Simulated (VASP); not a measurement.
# PbSe (I4/mmm) in VASP: G0W0 quasiparticle levels with PBEsol

Aim: the G0W0 quasiparticle levels of PbSe with PBEsol.

All numbers are computed with VASP 6.6.1; they aren't measurements. Logs are shortened: lines on timing, memory, paths and dates and some standing lists are left out, and cuts for length are marked.

### 1 The cell of the first run

Symmetry: I4/mmm, No. 139, tetragonal system. The conventional cell has a = 4.358 Å, b = 4.358 Å, c = 6.092 Å, α = 90.00°, β = 90.00°, γ = 90.00°. Within 4.0 Å of Pb (site symmetry 4/mmm) lie 6 Se at 3.05 to 3.08 Å. Se (site symmetry 4/mmm) has 6 Pb at 3.05 to 3.08 Å within 4.0 Å.

### 2 G0W0 quasiparticle levels, PBEsol

File POSCAR:

```
PbSe
1.0
    0.0000000000      3.0817848416      3.0459736075
    3.0817848416      0.0000000000      3.0459736075
    3.0817848416      3.0817848416      0.0000000000
Pb Se
1 1
Direct
    0.0000000000      0.0000000000      0.0000000000
    0.5000000000      0.5000000000      0.5000000000
```

File INCAR.step1:

```
SYSTEM = PbSe
  PREC = Accurate
  ENCUT = 500
  EDIFF = 1E-8
  ISMEAR = 0
  SIGMA = 0.01
  LREAL = .False.
  LASPH = .True.
  NELM = 100
  ALGO = Normal
  LWAVE = .True.
  LCHARG = .False.
  GGA = PS
```

File INCAR.step2:

```
SYSTEM = PbSe
  PREC = Accurate
  ENCUT = 500
  EDIFF = 1E-8
  ISMEAR = 0
  SIGMA = 0.01
  LREAL = .False.
  LASPH = .True.
  NELM = 1
  ALGO = Exact
  LWAVE = .True.
  LCHARG = .False.
  GGA = PS
  NBANDS = 142
  LOPTICS = .True.
  ISTART = 1
```

File INCAR.step3:

```
SYSTEM = PbSe
  PREC = Accurate
  ENCUT = 500
  EDIFF = 1E-8
  ISMEAR = 0
  SIGMA = 0.01
  LREAL = .False.
  LASPH = .True.
  ALGO = EVGW0
  LWAVE = .False.
  LCHARG = .False.
  GGA = PS
  NELMGW = 1
  NBANDS = 142
  ENCUTGW = 100.0
  NOMEGA = 48
  PRECFOCK = Fast
  ISTART = 1
  NBANDSGW = 19
```

File KPOINTS:

```
Automatic mesh
0
Gamma
  4 4 4
  0 0 0
```

Potentials or basis: VASP PAW PBE potentials, release 64 (Pb_d_GW, Se_GW).

Command:

```console
$ cat potpaw_PBE.64/Pb_d_GW/POTCAR potpaw_PBE.64/Se_GW/POTCAR > POTCAR
$ cp INCAR.step1 INCAR
$ mpirun -np 1 vasp_std > vasp.out
$ cp INCAR.step2 INCAR
$ mpirun -np 1 vasp_std > vasp.out
$ cp INCAR.step3 INCAR
$ mpirun -np 1 vasp_std > vasp.out
```

OUTCAR:

```text
SYSTEM = PbSe
   PREC = Accurate
   ENCUT = 500
   EDIFF = 1E-8
   ISMEAR = 0
   LREAL = .False.
   LASPH = .True.
   GGA = PS
   NELMGW = 1
   ENCUTGW = 100.0
   PRECFOCK = Fast
   ISTART = 1

 ion  position               nearest neighbor table
   1  0.000  0.000  0.000-
   2  0.500  0.500  0.500-

  LATTYP: Found a body centered tetragonal cell.
 ALAT       =     4.3583019193
 C/A-ratio  =     1.3977799904

  Lattice vectors:

 A1 = (   0.0000000000,  -3.0817848416,  -3.0459736075)
 A2 = (   0.0000000000,   3.0817848416,  -3.0459736075)
 A3 = (   3.0817848416,   0.0000000000,   3.0459736075)

Analysis of symmetry for initial positions (statically):
=====================================================================
 Subroutine PRICEL returns:
 Original cell was already a primitive cell.

 Routine SETGRP: Setting up the symmetry group for a
 body centered tetragonal supercell.

 Subroutine GETGRP returns: Found 16 space group operations
 (whereof 16 operations were pure point group operations)
 out of a pool of 16 trial point group operations.

The static configuration has the point symmetry D_4h.

Analysis of symmetry for dynamics (positions and initial velocities):
=====================================================================
 Subroutine PRICEL returns:
 Original cell was already a primitive cell.

 Routine SETGRP: Setting up the symmetry group for a
 body centered tetragonal supercell.

 Subroutine GETGRP returns: Found 16 space group operations
 (whereof 16 operations were pure point group operations)
 out of a pool of 16 trial point group operations.

The dynamic configuration has the point symmetry D_4h.

 Subroutine INISYM returns: Found 16 space group operations
 (whereof 16 operations are pure point group operations),
 and found     1 'primitive' translations

----------------------------------------------------------------------------------------

                                     Primitive cell

  volume of cell :      57.8576

  direct lattice vectors                    reciprocal lattice vectors
     0.000000000  3.081784842  3.045973608    -0.162243643  0.162243643  0.164151127
[... 44 lines left out ...]
  0.250000  0.000000  0.000000      8.000000
  0.500000  0.000000  0.000000      4.000000
  0.250000  0.250000  0.000000      2.000000
  0.500000  0.250000  0.000000      8.000000
 -0.250000  0.250000  0.000000      4.000000
  0.500000  0.500000  0.000000      1.000000
  0.250000  0.000000  0.250000      4.000000
  0.500000  0.000000  0.250000     16.000000
 -0.250000 -0.000000  0.250000      8.000000
 -0.250000  0.500000  0.250000      4.000000
  0.500000  0.000000  0.500000      2.000000
 -0.250000  0.250000  0.500000      2.000000
   k-points           NKPTS =     13   k-points in BZ     NKDIM =     64   number of bands    NBANDS=    142
   number of dos      NEDOS =    301   number of ions     NIONS =      2
   total plane-waves  NPLWV =  32768
   dimension x,y,z NGX =    32 NGY =   32 NGZ =   32
   dimension x,y,z NGXF=    64 NGYF=   64 NGZF=   64
   ions per type =               1   1
   NGX,Y,Z   is equivalent  to a cutoff of  12.28, 12.28, 12.21 a.u.
   NGXF,Y,Z  is equivalent  to a cutoff of  24.55, 24.55, 24.41 a.u.
 SYSTEM =  PbSe
   PREC   = accura    normal or accurate (medium, high low for compatibility)
   ISTART =      1    job   : 0-new  1-cont  2-samecut
   ICHARG =      0    charge: 1-file 2-atom 10-const
   ISPIN  =      1    spin polarized calculation?
   LNONCOLLINEAR =      F non collinear calculations
   LSORBIT =      F    spin-orbit coupling
   LASPH  =      T    aspherical Exc in radial PAW
   ENCUT  =  500.0 eV  36.75 Ry    6.06 a.u.   7.90  7.90  7.95*2*pi/ulx,y,z
   NELM   =     60;   NELMIN=  2; NELMDL=  0     # of ELM steps
   EDIFF  = 0.1E-07   stopping-criterion for ELM
   LREAL  =      F    real-space projection
   EDIFFG = 0.1E-06   stopping-criterion for IOM
   NSW    =      0    number of steps for IOM
   IBRION =     -1    ionic relax: 0-MD 1-quasi-New 2-CG
   NFREE  =      0    steps in history (QN), initial steepest desc. (CG)
   ISIF   =      0    stress and relaxation
   ISYM   =      3    0-nonsym 1-usesym 2-fastsym
   POTIM  = 0.5000    time-step for ionic-motion
   TEBEG  =    0.0;   TEEND  =   0.0 temperature during run
   PSTRESS=    0.0 pullay stress
   NELECT =      22.0000    total number of electrons
   NUPDOWN=      -1.0000    fix difference up-down
   EMIN   =  10.00;   EMAX   =-10.00  energy-range for DOS
   EFERMI =   0.00;   METHOD = LEGACY
   ISMEAR =     0;   SIGMA  =   0.01  broadening in eV -4-tet -1-fermi 0-gaus
   EFERMI_NEDOS =   21; number of points for ismear=-14 and -15
   IALGO  =     38    algorithm
   IMIX   =      4    mixing-type and parameters
     AMIX     =   0.40;   BMIX     =  1.00
     AMIX_MAG =   1.60;   BMIX_MAG =  1.00
  volume/ion in A,a.u.               =      28.93       195.22
  Fermi-wavevector in a.u.,A,eV,Ry     =   1.186029  2.241271 19.138851  1.406666
  Thomas-Fermi vector in A             =   2.322211
   LORBIT       =      0    0 simple, 1 ext, 2 COOP (PROOUT), +10 PAW based schemes
   GGA     = PS    functional components
   LHFCALC =     T    Hartree Fock is set to
   PRECFOCK=fast      Normal, Fast or Accurate (Low or Medium for compatibility)
   ENCUT4O =  -1.0   cutoff for four orbital integrals eV
   NKREDX  =     1    reduce k-point grid by
   NKREDY  =     1    reduce k-point grid by
   NKREDZ  =     1    reduce k-point grid by
   AEXX    =    1.0000 exact exchange contribution
   HFSCREEN=    0.0000 screening length (either q_TF or 0.3 A-1)
   HFSCREENC=   0.0000 screening length for correlation (either q_TF or 0.3 A-1)
   ENCUTFOCK=  -1.0 apply spherical cutoff to Coloumb kernel
   IVDW    =     0    specifies the selected vdW correction
   LEPSILON=     F    determine dielectric tensor
   LRPA    =     F    only Hartree local field effects (RPA)
   LRPAFORCE           =     F    calculate RPA forces
   ENCUTGW             = 100.0    cutoff for response function in eV
   ENCUTGWSOFT         =  80.0    soft cutoff for Coulomb kernel in GW response function in eV
   ENCUTLF             =  -1.0    cutoff for local field effects
   NELMGW              =     1    number of iterations in solving QP/BSE equation
   NELMHF              =     1    number of iterations in the inner HF iteration
   NKREDLFX            =     1    NKREDLFY  =   1   NKREDLFZ  =   1
 non-spin polarized calculation
 Gauss-broadening in eV      SIGMA  =   0.01
  energy-cutoff  :      500.00
  volume of cell :       57.86
 maximum number of plane-waves:      1484
  NGX = 18; NGY = 18; NGZ = 18
   NGX = 15   NGY = 15   NGZ = 15
 maximum number of plane-waves:       138
 NGX is ok and might be reduce to    18

 QP shifts <psi_nk| G(iteration)W_0 |psi_nk>: iteration 1
 for sc-GW calculations column KS-energies equals QP-energies in previous step
 and V_xc(KS)=  KS-energies - (<T + V_ion + V_H > + <T+V_H+V_ion>^1  + <V_x>^1)

 k-point   1 :       0.0000    0.0000    0.0000
  band No.  KS-energies  QP-energies   sigma(KS)   V_xc(KS)     V^pw_x(r,r')   Z            occupation Imag(sigma)

      1    -136.4916    -163.3216     -29.0477       5.3790     -36.1577       0.7793       2.0000       1.2772
      2     -13.7523     -22.3946     -20.6997      -9.9092     -25.2553       0.8009       2.0000       1.1204
      3     -13.7523     -22.3946     -20.6997      -9.9092     -25.2553       0.8009       2.0000       1.1204
      4     -13.7502     -22.3868     -20.6763      -9.8929     -25.2115       0.8009       2.0000       1.1108
      5     -13.7502     -22.3868     -20.6763      -9.8929     -25.2115       0.8009       2.0000       1.1108
      6     -13.7474     -22.3750     -20.7176      -9.9319     -25.3059       0.7999       2.0000       1.1336
[... 274 lines left out ...]
      5     -13.7370     -22.3839     -20.6909      -9.8949     -25.2259       0.8009       2.0000       1.1102
      6     -13.7104     -22.3778     -20.7407      -9.9023     -25.2691       0.7997       2.0000       1.1033
[... 11 lines left out ...]
     18      15.3890      16.1078      -9.0884      -9.9355      -4.3093       0.8486       0.0000      -1.1682
     19      15.5196      16.4066      -8.3108      -9.3620      -3.4845       0.8439       0.0000      -1.2076
```

It took 10 min on 1 thread of Intel Xeon Platinum 8259CL at 2.50GHz (Skylake/Cascade Lake), shared host; peak memory 0.77 GiB.

Results:

```yaml
Quasiparticle_gap: 1.20 eV
Least_direct_quasiparticle_gap: 1.20 eV
Band_gap_of_the_starting_levels_on_the_mesh: 0.23 eV
Least_direct_gap_of_the_starting_levels_on_the_mesh: 0.23 eV
```

Caveat: the k points lie up to 0.44 Å⁻¹ apart; screening cutoff and mesh are small and nothing is extrapolated, so the quasiparticle values aren't converged; spin-orbit coupling is left out, which moves the levels of the heavy elements.

Refining the calculation:

The output of the VASP run above holds a warning:

```
Automatic setting of frequency mesh for GW failed. Frequency mesh
properly not suitable for determining QP energies. Consider
increasing number of kpoints.
```

The frequency grid, with NOMEGA = 48 and OMEGAMAX left to VASP, is too coarse for a Kohn–Sham gap of 0.23 eV. The warning speaks of k-points, but it appears when OMEGAMAX/NOMEGA is more than about half the Kohn–Sham gap, and a denser frequency grid ends it on the same k mesh.

The run was repeated with these lines in the INCAR, and nothing else changed:

```
NOMEGA = 288
OMEGAMAX = 30
```

The warning no longer appears. A third run, with NOMEGA = 432, tests whether that is enough.

|  | first run | second run | third run |
| --- | --- | --- | --- |
| quasiparticle gap (eV) | 1.20 | 0.54 | 0.53 |

The coarse grid made the gap 0.66 eV wider than the second run's. Refining further moves it by only 0.01 eV, so about 0.53 eV is the value to keep from these settings. The k mesh, the bands and the response cutoff are unchanged, so this says nothing about their convergence.

All runs used VASP 6.6.1, the later ones in a build with local bug fixes that don't change this comparison. The second took 8.2 min on one core of an Intel Xeon Platinum 8375C, on a shared host.
